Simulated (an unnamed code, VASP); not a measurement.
**LiF (Griceite) in two plane-wave programs**

One calculation is typed for both programs; each brings its own data sets and cutoff. How far apart do they land?

Calculated with the unnamed code; plane waves, with VASP 6.6.1 beside it; band structure at PBE.

**1. Starting point**

Symmetry: Fm-3m, No. 225, cubic system. The conventional cell has a = 4.028 Å, b = 4.028 Å, c = 4.028 Å, α = 90.00°, β = 90.00°, γ = 90.00°. F has 6 Li at 2.01 Å nearest. Nearest to Li lie 6 F at 2.01 Å. Farther neighbours and most contacts between anions are not listed.

As a file:

```xyz
2
Lattice="0.0000 2.0140 2.0140 2.0140 0.0000 2.0140 2.0140 2.0140 0.0000" Properties=species:S:1:pos:R:3 pbc="T T T"
F     2.0140    2.0140    2.0140
Li    0.0000    0.0000    0.0000
```

**2. VASP: band structure, PBE**

Levels along a path test the potential and the projectors away from the mesh points.

Lines of VASP's logs that name or quote its potential files are left out.

Input file INCAR:

```
SYSTEM = LiF
PREC = Accurate
ENCUT = 520
EDIFF = 1E-08
NELM = 100
ISMEAR = 0
SIGMA = 0.01
LREAL = .FALSE.
ALGO = Normal
GGA = PE
NBANDS = 10
LORBIT = 11
LWAVE = .TRUE.
LCHARG = .FALSE.
KPAR = 8
```

Input file POSCAR:

```
LiF
1.0
    0.0000000000      2.0140000000      2.0140000000
    2.0140000000      0.0000000000      2.0140000000
    2.0140000000      2.0140000000      0.0000000000
F Li
1 1
Direct
    0.5000000000      0.5000000000      0.5000000000
    0.0000000000      0.0000000000      0.0000000000
```

Input file KPOINTS:

```
Automatic mesh
0
Gamma
4 4 4
0 0 0
```

Input file KPOINTS_OPT:

```
Line mode
12
Line-mode
Reciprocal
  0.00000000   0.00000000   0.00000000 GAMMA
  0.50000000   0.00000000   0.50000000 X

  0.50000000   0.00000000   0.50000000 X
  0.50000000   0.25000000   0.75000000 W

  0.50000000   0.25000000   0.75000000 W
  0.37500000   0.37500000   0.75000000 K

  0.37500000   0.37500000   0.75000000 K
  0.00000000   0.00000000   0.00000000 GAMMA

  0.00000000   0.00000000   0.00000000 GAMMA
  0.50000000   0.50000000   0.50000000 L

  0.50000000   0.50000000   0.50000000 L
  0.62500000   0.25000000   0.62500000 U

  0.62500000   0.25000000   0.62500000 U
  0.50000000   0.25000000   0.75000000 W

  0.50000000   0.25000000   0.75000000 W
  0.50000000   0.50000000   0.50000000 L

  0.50000000   0.50000000   0.50000000 L
  0.37500000   0.37500000   0.75000000 K

  0.62500000   0.25000000   0.62500000 U
  0.50000000   0.00000000   0.50000000 X
```

The projector-augmented-wave data sets are F_GW and Li_GW (PBE family, release 64).

Run with:

```sh
> mpirun -np 8 vasp_std
```

Numbers of over 12 decimals in the logs are rounded to 6 here.

Log:

```text
[banner, memory and clock lines left out]
running    8 mpi-ranks, on    1 nodes
 distrk:  each k-point on    1 cores,    8 groups
 distr:  one band on    1 cores,    1 groups

 POSCAR found type information on POSCAR F Li
 POSCAR found :  2 types and       2 ions
|                                                                             |
|           W    W    AA    RRRRR   N    N  II  N    N   GGGG   !!!           |
|           W    W   A  A   R    R  NN   N  II  NN   N  G    G  !!!           |
|           W    W  A    A  R    R  N N  N  II  N N  N  G       !!!           |
|           W WW W  AAAAAA  RRRRR   N  N N  II  N  N N  G  GGG   !            |
|           WW  WW  A    A  R   R   N   NN  II  N   NN  G    G                |
|           W    W  A    A  R    R  N    N  II  N    N   GGGG   !!!           |
|                                                                             |
|     For optimal performance we recommend to set                             |
|       NCORE = 2 up to number-of-cores-per-socket                            |
|     NCORE specifies how many cores store one orbital (NPAR=cpu/NCORE).      |
|     This setting can greatly improve the performance of VASP for DFT.       |
|     The default, NCORE=1 might be grossly inefficient on modern             |
|     multi-core architectures or massively parallel machines. Do your [...]  |
|     Unfortunately you need to use the default for GW and RPA                |
|     calculations (for HF NCORE is supported but not extensively tested      |
|     yet).                                                                   |
|                                                                             |

 LDA part: xc-table for (Slater+PW92), standard interpolation
 POSCAR, INCAR and KPOINTS ok, starting setup
 FFT: planning ... GRIDC
 FFT: planning ... GRID_SOFT
 FFT: planning ... GRID
 WAVECAR not read
 entering main loop
       N       E                     dE             d eps       ncg     rms          rms(c)
DAV:   1     0.234173469471E+02    0.23417E+02   -0.56976E+03   168   0.775E+02
DAV:   2    -0.934089403798E+01   -0.32758E+02   -0.32074E+02   170   0.158E+02
DAV:   3    -0.100849181046E+02   -0.74402E+00   -0.74383E+00   178   0.235E+01
DAV:   4    -0.100873540592E+02   -0.24360E-02   -0.24359E-02   184   0.145E+00
DAV:   5    -0.100873648623E+02   -0.10803E-04   -0.10803E-04   200   0.887E-02    0.436E+00
DAV:   6    -0.960096233449E+01    0.48640E+00   -0.26763E+00   184   0.113E+01    0.147E+00
DAV:   7    -0.960455690085E+01   -0.35946E-02   -0.13998E-02   172   0.118E+00    0.895E-01
DAV:   8    -0.961027165575E+01   -0.57148E-02   -0.12422E-02   182   0.132E+00    0.970E-02
DAV:   9    -0.961043823586E+01   -0.16658E-03   -0.13608E-03   196   0.279E-01    0.621E-02
DAV:  10    -0.961039971469E+01    0.38521E-04   -0.39999E-04   184   0.143E-01    0.228E-03
DAV:  11    -0.961040142695E+01   -0.17123E-05   -0.27601E-06   186   0.178E-02    0.118E-03
DAV:  12    -0.961040149608E+01   -0.69129E-07   -0.63369E-08   184   0.293E-03    0.277E-04
DAV:  13    -0.961040155574E+01   -0.59659E-07   -0.10071E-08   192   0.839E-04    0.200E-04
DAV:  14    -0.961040160152E+01   -0.45779E-07   -0.16691E-09   120   0.362E-04    0.149E-05
DAV:  15    -0.961040160217E+01   -0.65756E-09   -0.28222E-11   126   0.527E-05
   1 F= -.96104016E+01 E0= -.96104016E+01  d E =-.649647E-37
 Start KPOINTS_OPT (optional k-point list driver)
k-point batch [1-8\120]
       N       E                     dE             ncg
DAV:   1    -0.178430928008E+03   -0.86266E+03      160
DAV:   2    -0.534509047424E+03   -0.35608E+03      184
DAV:   3    -0.544616787257E+03   -0.10108E+02      194
DAV:   4    -0.544644848367E+03   -0.28061E-01      202
DAV:   5    -0.544644944613E+03   -0.96246E-04      206
DAV:   6    -0.544644945089E+03   -0.47604E-06      200
DAV:   7    -0.544644945091E+03   -0.21622E-08      224
[...]
k-point batch [113-120\120]
       N       E                     dE             ncg
DAV:   1    -0.335408112032E+03   -0.34413E+04      168
DAV:   2    -0.587879310712E+03   -0.25247E+03      168
DAV:   3    -0.593663903784E+03   -0.57846E+01      188
DAV:   4    -0.593678678560E+03   -0.14775E-01      174
DAV:   5    -0.593678734578E+03   -0.56018E-04      184
DAV:   6    -0.593678734853E+03   -0.27547E-06      176
DAV:   7    -0.593678734855E+03   -0.15557E-08      184
 writing wavefunctions
```

From OUTCAR (step 2):

```text
ion  position               nearest neighbor table
   1  0.500  0.500  0.500-   2 2.01   2 2.01   2 2.01   2 2.01   2 2.01   2 2.01
   2  0.000  0.000  0.000-   1 2.01   1 2.01   1 2.01   1 2.01   1 2.01   1 2.01

  LATTYP: Found a face centered cubic cell.
 ALAT       =     4.0280000000

 Subroutine GETGRP returns: Found 48 space group operations
 (whereof 48 operations were pure point group operations)

The static configuration has the point symmetry O_h .

 Found      8 irreducible k-points:

   k-points           NKPTS =      8   k-points in BZ     NKDIM =      8   number of bands    NBANDS=     10

   dimension x,y,z NGX =    24 NGY =   24 NGZ =   24
   dimension x,y,z NGXF=    48 NGYF=   48 NGZF=   48

   ENCUT  =  520.0 eV  38.22 Ry    6.18 a.u.   5.30  5.30  5.30*2*pi/ulx,y,z

   NELECT =       8.0000    total number of electrons

 k-points in reciprocal lattice and weights: Automatic mesh
   0.00000000  0.00000000  0.00000000       0.016
   0.25000000  0.00000000  0.00000000       0.125
   0.50000000  0.00000000  0.00000000       0.062
   0.25000000  0.25000000  0.00000000       0.094
   0.50000000  0.25000000  0.00000000       0.375
  -0.25000000  0.25000000  0.00000000       0.188
   0.50000000  0.50000000  0.00000000       0.047
  -0.25000000  0.50000000  0.25000000       0.094

 average (electrostatic) potential at core
       1-114.5806       2  -3.4734

 E-fermi :  -3.1136

 k-point     1 :       0.0000    0.0000    0.0000
  band No.  band energies     occupation
      1     -23.2249      2.00000
      2      -3.2015      2.00000
      3      -3.2015      2.00000
      4      -3.2015      2.00000
      5       5.8457      0.00000
      6      20.7342      0.00000
      7      20.7343      0.00000
      8      20.7343      0.00000
      9      21.1188      0.00000
    ...

 k-point     2 :       0.2500    0.0000    0.0000
  band No.  band energies     occupation
      1     -22.9916      2.00000
      2      -4.5836      2.00000
      3      -3.3223      2.00000
      4      -3.3223      2.00000
      5       7.1160      0.00000
      6      14.7337      0.00000
      7      17.3313      0.00000
      8      17.3313      0.00000
      9      23.8361      0.00000
    ...

 k-point     3 :       0.5000    0.0000    0.0000
  band No.  band energies     occupation
      1     -22.7433      2.00000
      2      -5.7433      2.00000
      3      -3.4393      2.00000
      4      -3.4393      2.00000
      5       7.5649      0.00000
      6      13.5059      0.00000
      7      15.6818      0.00000
      8      15.6818      0.00000
      9      27.2268      0.00000
    ...

  Total       -0.0948679     -0.0948679     -0.0948679      0.0000000      0.0000000     -0.0000000
  in kB       -9.3029670     -9.3029670     -9.3029670      0.0000000      0.0000000     -0.0000000
  external PRESSURE =      -9.3029670 kB  Pullay stress =       0.0000000 kB

  energy-cutoff  :      520.00
  volume of cell :       16.34
      direct lattice vectors                 reciprocal lattice vectors
     0.000000000  2.014000000  2.014000000    -0.248262165  0.248262165  0.248262165
     2.014000000  0.000000000  2.014000000     0.248262165 -0.248262165  0.248262165
     2.014000000  2.014000000  0.000000000     0.248262165  0.248262165 -0.248262165

 POSITION                                       TOTAL-FORCE (eV/Angst)
 -----------------------------------------------------------------------------------
      2.01400      2.01400      2.01400         0.000000      0.000000     -0.000000
      0.00000      0.00000      0.00000        -0.000000     -0.000000      0.000000
 -----------------------------------------------------------------------------------
    total drift:                               -0.000000     -0.000000      0.000000

  FREE ENERGIE OF THE ION-ELECTRON SYSTEM (eV)
  ---------------------------------------------------
  free  energy   TOTEN  =        -9.6104016022 eV

  energy  without entropy=       -9.6104016022  energy(sigma->0) =       -9.61040160

 total charge
# of ion       s       p       d       tot
------------------------------------------
    1        1.681   4.197   0.000   5.879
    2        0.117   0.250   0.096   0.463
--------------------------------------------------
tot          1.798   4.447   0.096   6.342

[... 3 further parts left out ...]
```

The run ends at a pressure of -0.93 GPa.

**3. The unnamed code: band structure, PBE**

The unnamed code runs on its default PAW (the set named soft_2) files.

The same cell, functional, mesh and smearing now go to the unnamed code, which takes its cutoff from its data sets.

Input file input.yaml:

```yaml
crystal:
  lattice:
    - [0.0, 2.014, 2.014]
    - [2.014, 0.0, 2.014]
    - [2.014, 2.014, 0.0]
  atoms:
    - { symbol: F, position: [0.5, 0.5, 0.5] }
    - { symbol: Li, position: [0.0, 0.0, 0.0] }
hamiltonian:
  xc: pbe
  pseudopotentials: { kind: paw }
kpoints:
  mp_grid: { grid: [4, 4, 4] }
  band_path:
    path:
      - [0.0, 0.0, 0.0]
      - [0.18182, 0.0, 0.18182]
      - [0.36364, 0.0, 0.36364]
      - [0.5, 0.0, 0.5]
      - [0.5, 0.09091, 0.59091]
      - [0.5, 0.18182, 0.68182]
      - [0.5, 0.25, 0.75]
      - [0.45455, 0.29545, 0.75]
      - [0.40909, 0.34091, 0.75]
      - [0.375, 0.375, 0.75]
      - [0.20455, 0.20455, 0.40909]
      - [0.06818, 0.06818, 0.13636]
      - [0.03409, 0.03409, 0.06818]
      - [0.04545, 0.04545, 0.04545]
      - [0.22727, 0.22727, 0.22727]
      - [0.40909, 0.40909, 0.40909]
      - [0.51136, 0.47727, 0.51136]
      - [0.55682, 0.38636, 0.55682]
      - [0.60227, 0.29545, 0.60227]
      - [0.61364, 0.25, 0.63636]
      - [0.56818, 0.25, 0.68182]
      - [0.51136, 0.25, 0.73864]
      - [0.5, 0.29545, 0.70455]
      - [0.5, 0.38636, 0.61364]
      - [0.5, 0.47727, 0.52273]
      - [0.47727, 0.47727, 0.54545]
      - [0.43182, 0.43182, 0.63636]
      - [0.38636, 0.38636, 0.72727]
      - [0.60227, 0.20455, 0.60227]
      - [0.55682, 0.11364, 0.55682]
      - [0.5, 0.0, 0.5]
    npoints: 1
scf:
  occupations: { method: gaussian, width: 0.01 }
  n_extra_bands: 7
output:
  forces: true
  stress: true
  eigenvalues: true
```

Run with:

```sh
> dft run input.yaml --threads 2 --pin off --max-ram 4608MiB --backend cpu --events-out ev --progress --plain --runs-dir out
```

Log:

```text
scf.n_extra_bands = 7 over 5 filled bands (N_el = 10.0): the run solves 12 bands
Engine: dft, aarch64-unknown-linux-gnu
Pseudopotentials: kind: paw
Pseudopotential: F, paw, valence charge 7, recommended cutoff 420 eV (normal), F.paw
Pseudopotential: Li, paw, valence charge 3, recommended cutoff 420 eV (normal), Li.paw
Functional definition: PBE
  parameter kappa = 0.804
  parameter beta = 0.066725
  exchange = pbe_x(kappa = kappa, mu = beta*pi^2/3)
  correlation = pbe_c(beta = beta)
Crystal: 2 atoms, lattice volume = 16.338 Å³
Basis set: ecut = 420 eV, 331 PW (Γ), exchange–correlation on 40×40×40 points (8 copies of the dense FFT grid, shifted against one another)
Bands: 12, of which v1, the nominal top of the filled ones, is band 5 counted from 1 (4 counted from 0)
Symmetry: 48 space group operations
Space group: Fm-3m (ITA 225), of the structure as read, at distance tolerance 2.5e-5 Å
k-points: 8 of 64
Non-local potential: F, projectors of the file, l = 0: 2, l = 1: 2, l = 2: 1
Non-local potential: Li, projectors of the file, l = 0: 3, l = 1: 2, l = 2: 1
PAW form: soft (Blöchl's): semilocal exchange-correlation on the pseudo side does not see the compensation charge
PAW one-centre angular grid: F, 110 points (default); XC on 64 Gauss nodes
PAW one-centre angular grid: Li, 110 points (default); XC on 64 Gauss nodes
Initial density: superposition of atomic densities (neutral atoms: chi_scale 0, normalization atom), corrected by the library's trained network
Initial wavefunctions: pseudopotential atomic-orbital guess
Functional: x = pbe(κ = 0.804, μ = 0.219515), c = pbe(β = 0.066725)
SCF iter   1: F=—  HF=-1016.165668 eV  |F-HF|=—  |Δ(HF+E_count)|=         —  Δρ=6.75e-4  dr2=2.82e-5  ethr=1.77e-3  ⟨swp⟩=5.6  Hψ=524  notcnv=0
preconditioner: auto → none  [insulator: Δε(μ)=9.078 eV  Ē_g=28.046 eV  σ=0.010 eV  W_gap=1.00  n_scr=0 (ndim 8)  ℏωp=26.0 eV  f_vac=0.000  D(μ)=0.00/eV (n_scr^D=0)  ε∞_Penn≈1.9]
SCF iter   2: F=—  HF=-1016.165720 eV  |F-HF|=—  |Δ(HF+E_count)|=   5.19e-5  Δρ=8.48e-4  dr2=6.65e-5  ethr=2.82e-7  ⟨swp⟩=2.0  Hψ=225  notcnv=0  defer=21
SCF iter   3: F=—  HF=-1016.165718 eV  |F-HF|=—  |Δ(HF+E_count)|=   2.54e-6  Δρ=3.74e-4  dr2=1.15e-5  ethr=2.82e-7  ⟨swp⟩=2.2  Hψ=104  notcnv=0  defer=21
SCF iter   4: F=—  HF=-1016.165743 eV  |F-HF|=—  |Δ(HF+E_count)|=   2.52e-5  Δρ=2.12e-4  dr2=4.58e-6  ethr=1.15e-7  ⟨swp⟩=2.0  Hψ=142  notcnv=0  defer=21
SCF iter   5: F=—  HF=-1016.165742 eV  |F-HF|=—  |Δ(HF+E_count)|=   9.38e-7  Δρ=1.05e-4  dr2=1.14e-6  ethr=4.58e-8  ⟨swp⟩=1.0  Hψ=75  notcnv=0  defer=21
SCF iter   6: F=—  HF=-1016.165741 eV  |F-HF|=—  |Δ(HF+E_count)|=   3.06e-7  Δρ=3.59e-5  dr2=1.34e-7  ethr=1.14e-8  ⟨swp⟩=1.9  Hψ=95  notcnv=0  defer=21
SCF iter   7: F=-1016.165741 eV  HF=-1016.165741 eV  |F-HF|=8.46e-9  |Δ(HF+E_count)|=   3.88e-8  Δρ=9.65e-6  dr2=9.75e-9  ethr=1.00e-9  ⟨swp⟩=5.6  Hψ=337  notcnv=0
SCF 1 converged in 7 iterations: F = -1016.165741 eV  dr2 = 9.75e-9
  greatest PAW one-centre occupation: 1.000 electrons in one spin orbital (limit 2), on the Li atom at site 1 (counted from 0), in its partial waves of l = 0
NSCF: frozen V_eff on 31 k-points
SCF converged after 7 iterations
Free energy (F): -1016.165741 eV
Harris-Foulkes:  -1016.165741 eV  (|F-HF|=8.46e-9)
Internal energy: -1016.165741 eV  (E = F + TS)
E sigma→0 (E₀):  -1016.165741 eV
Fermi energy:    5.544785 eV
--- Per-component energies (eV) ---
  E_band       = -117.670385
  E_kinetic    = 230.635405
  E_local      = -641.000226  (includes V_loc(G=0)·N_el)
  E_nonlocal   = 40.379077
  E_hartree    = 224.598933
  E_xc         = -91.836209
  E_vxc        = -117.803686  (∫ρ·V_xc dr)
  E_paw        = -221.815253  (= ΣΔE_a)
  E_vpaw       = -79.078373  (= ΣTr[D̂ρ^β])
  E_aug_tail   = 0.002217  (compensation charges beyond the density's cutoff)
  E_ewald      = -557.129686
  E_smearing   = -0.000000  (= −TS)
  E_closure    = -0.000000  (closes the sum)
  Σ components = -1016.165741   (vs F -1016.165741, Δ=0.00e0)
--- Forces (eV/Å), atoms counted from 1 ---
  atom   1  F      0.00000000    -0.00000000     0.00000000
  atom   2  Li    -0.00000000    -0.00000000    -0.00000000
  max |Σ_I F_I| component: 1.98e-29 eV/Å
--- Stress (GPa, compression-positive) ---
        2.146941      -0.000000       0.000000
        0.000000       2.146941       0.000000
        0.000000       0.000000       2.146941
  P = ⅓ Tr σ = 2.1469 GPa (21.469 kbar)
--- Band table (eV; the first three rows and the last of 8) ---
  k-point 0: bands = [... 1 lower, -18.9666, 1.0010, 1.0010, 1.0010, 10.0885, 24.9534, 24.9534, 24.9534, ... 3 higher]
  k-point 1: bands = [... 1 lower, -18.7587, -0.3670, 0.8851, 0.8851, 11.3539, 18.9549, 21.5578, 21.5578, ... 3 higher]
  k-point 2: bands = [... 1 lower, -18.5349, -1.5152, 0.7750, 0.7750, 11.7967, 17.7407, 19.9074, 19.9074, ... 3 higher]
  k-point 7: bands = [... 1 lower, -18.2975, -1.0699, -1.0699, 0.2062, 16.0665, 16.0665, 18.4462, 20.2555, ... 3 higher]
```

The job ended after 0.71 s (2 threads of Arm Neoverse N1, shared host; peak memory 0.23 GiB; 0.92 s of CPU time).

**4. Side by side**

Known differences besides the potentials themselves: the data sets hold 10 valence electrons in the unnamed code (default PAW (the set named soft_2) files) and 8 in VASP; the cutoff is 420 eV in the unnamed code and 520 eV in VASP; VASP leaves aspherical gradient terms in its spheres out (LASPH is not set), the unnamed code keeps them. Total energies have different zeros and are not compared.

Compared:

| quantity | unnamed code | VASP | difference |
| --- | --- | --- | --- |
| gap over the path points (eV) | 9.086 | 9.044 | +0.042 |

Levels at points of the path, from each program's valence-band top (eV; 3 filled, then empty):

```csv
k (reciprocal lattice),unnamed code,VASP
0.000 0.000 0.000,0.00 0.00 0.00 9.09 23.95,0.00 0.00 0.00 9.04 23.93
0.182 0.000 0.182,-0.82 -0.30 -0.30 10.39 20.16,-0.83 -0.30 -0.30 10.35 20.15
0.364 0.000 0.364,-2.44 -0.83 -0.83 13.36 17.17,-2.46 -0.84 -0.84 13.33 17.14
0.500 0.000 0.500,-3.00 -1.00 -1.00 14.82 16.50,-3.02 -1.01 -1.01 14.80 16.46
0.500 0.091 0.591,-2.86 -1.18 -0.94 14.83 16.00,-2.88 -1.19 -0.95 14.82 15.97
0.500 0.182 0.682,-2.47 -1.65 -0.83 14.91 15.36,-2.49 -1.66 -0.84 14.89 15.33
0.500 0.250 0.750,-2.07 -2.07 -0.80 15.06 15.06,-2.09 -2.09 -0.81 15.04 15.04
0.455 0.295 0.750,-2.31 -1.79 -0.78 14.93 14.96,-2.33 -1.81 -0.80 14.90 14.95
0.409 0.341 0.750,-2.46 -1.60 -0.75 14.60 14.92,-2.48 -1.62 -0.76 14.57 14.90
0.375 0.375 0.750,-2.49 -1.56 -0.73 14.50 14.91,-2.51 -1.57 -0.74 14.47 14.90
```

Among the levels compared at these points, filled levels agree within 28 meV and empty ones within 42 meV. Not compared: the pressure (VASP's GW data sets at this cutoff don't carry it).

**5. Other set-ups**

Further runs change the set-up of one program: the unnamed code's method, potentials or start, or VASP's data sets, cutoff or form of LDA. The table gives the unnamed code less VASP for each quantity, since a change that brings one quantity closer may part another.

| run | gap over the path points (eV) |
| --- | --- |
| as above | 0.042 |
| unnamed code's all-electron LAPW method | 0.021 |
| unnamed code's larger PAW set (cutoff 1300 eV) | 0.022 |
| norm-conserving potentials (cutoff 1320 eV) | 0.016 |

Wall times of the further runs, in the table's order: the unnamed code 2.8 s, the unnamed code 1.6 s and the unnamed code 1.3 s, on 2 threads of Arm Neoverse N1, shared host.

**6. Outcome**

```json
{
  "difference in gap over the path points (band structure, PBE)": "0.042 eV"
}
```

In words: The difference in gap over the path points is 0.042 eV (band structure, PBE), within the 0.08 eV picked in this series as the mark of a large difference. Band structure, PBE, the unnamed code's all-electron LAPW method: the difference in gap over the path points goes from 0.042 to 0.021 eV. Band structure, PBE, the unnamed code's larger PAW set (cutoff 1300 eV): the difference in gap over the path points goes from 0.042 to 0.022 eV. Band structure, PBE, norm-conserving potentials (cutoff 1320 eV): the difference in gap over the path points goes from 0.042 to 0.016 eV. Such differences can come from data sets, numerical settings and the points named under the comparisons, not from the functional's error against experiment.

**A fault in the set-up: too low a cutoff for the pressure**

VASP's single point in step 2 has ENCUT = 520 eV. The stress converges more slowly with the cutoff than energy differences do. VASP takes it at a fixed set of plane waves, and what an incomplete set leaves out, the Pulay stress, makes the pressure too low and a relaxed cell too small. VASP doesn't warn of that.

Below, "first run" is VASP's single point in step 2. The reruns raise the cutoff. Changes from the first run's INCAR to the rerun's:

```diff
-ENCUT = 520
+ENCUT = 1300
```

The runs side by side:

| run | ENCUT (eV) | pressure (GPa) | gap (eV) |
| --- | --- | --- | --- |
| first run | 520 | -0.93 | 9.044 |
| the same again | 520 | -0.93 | 9.044 |
| test | 680 | 2.59 | 9.043 |
| test | 830 | 2.41 | 9.046 |
| test | 1040 | 2.89 | 9.048 |
| rerun | 1300 | 2.89 | 9.048 |

The last two rows agree within 0.001 eV and 0.01 GPa, so the tabulated values have converged to about that. From 1300 eV on, VASP warns "PSMAXN for non-local potential too small": the cutoff passes the end of the projectors' tables, which is a reason not to raise it further than needed. The first run was on 8 MPI ranks of AMD EPYC 9R45 (Zen 5), shared host. The later ones used another build of VASP 6.6.1, on AMD EPYC (Zen 3 and Zen 4) in virtual machines on shared hosts, so their times compare only roughly.

The pressure goes from -0.93 to 2.89 GPa. This run's gap moves by 3.5 meV. The new pressure replaces the first one wherever that is printed or used.

[Lines on the potential files, build, host, timing and source positions are cut from VASP's logs without a mark.]

[Logs are printed without paths, hosts, clocks, repeated set-up lines and the standing remarks that a program may print on its own settings, such as how far it seeks lower states.]

[Hosts, paths, dates, database ids (printed as entryN), source tags and the programs' standing remarks are cut or masked in the printed files.]
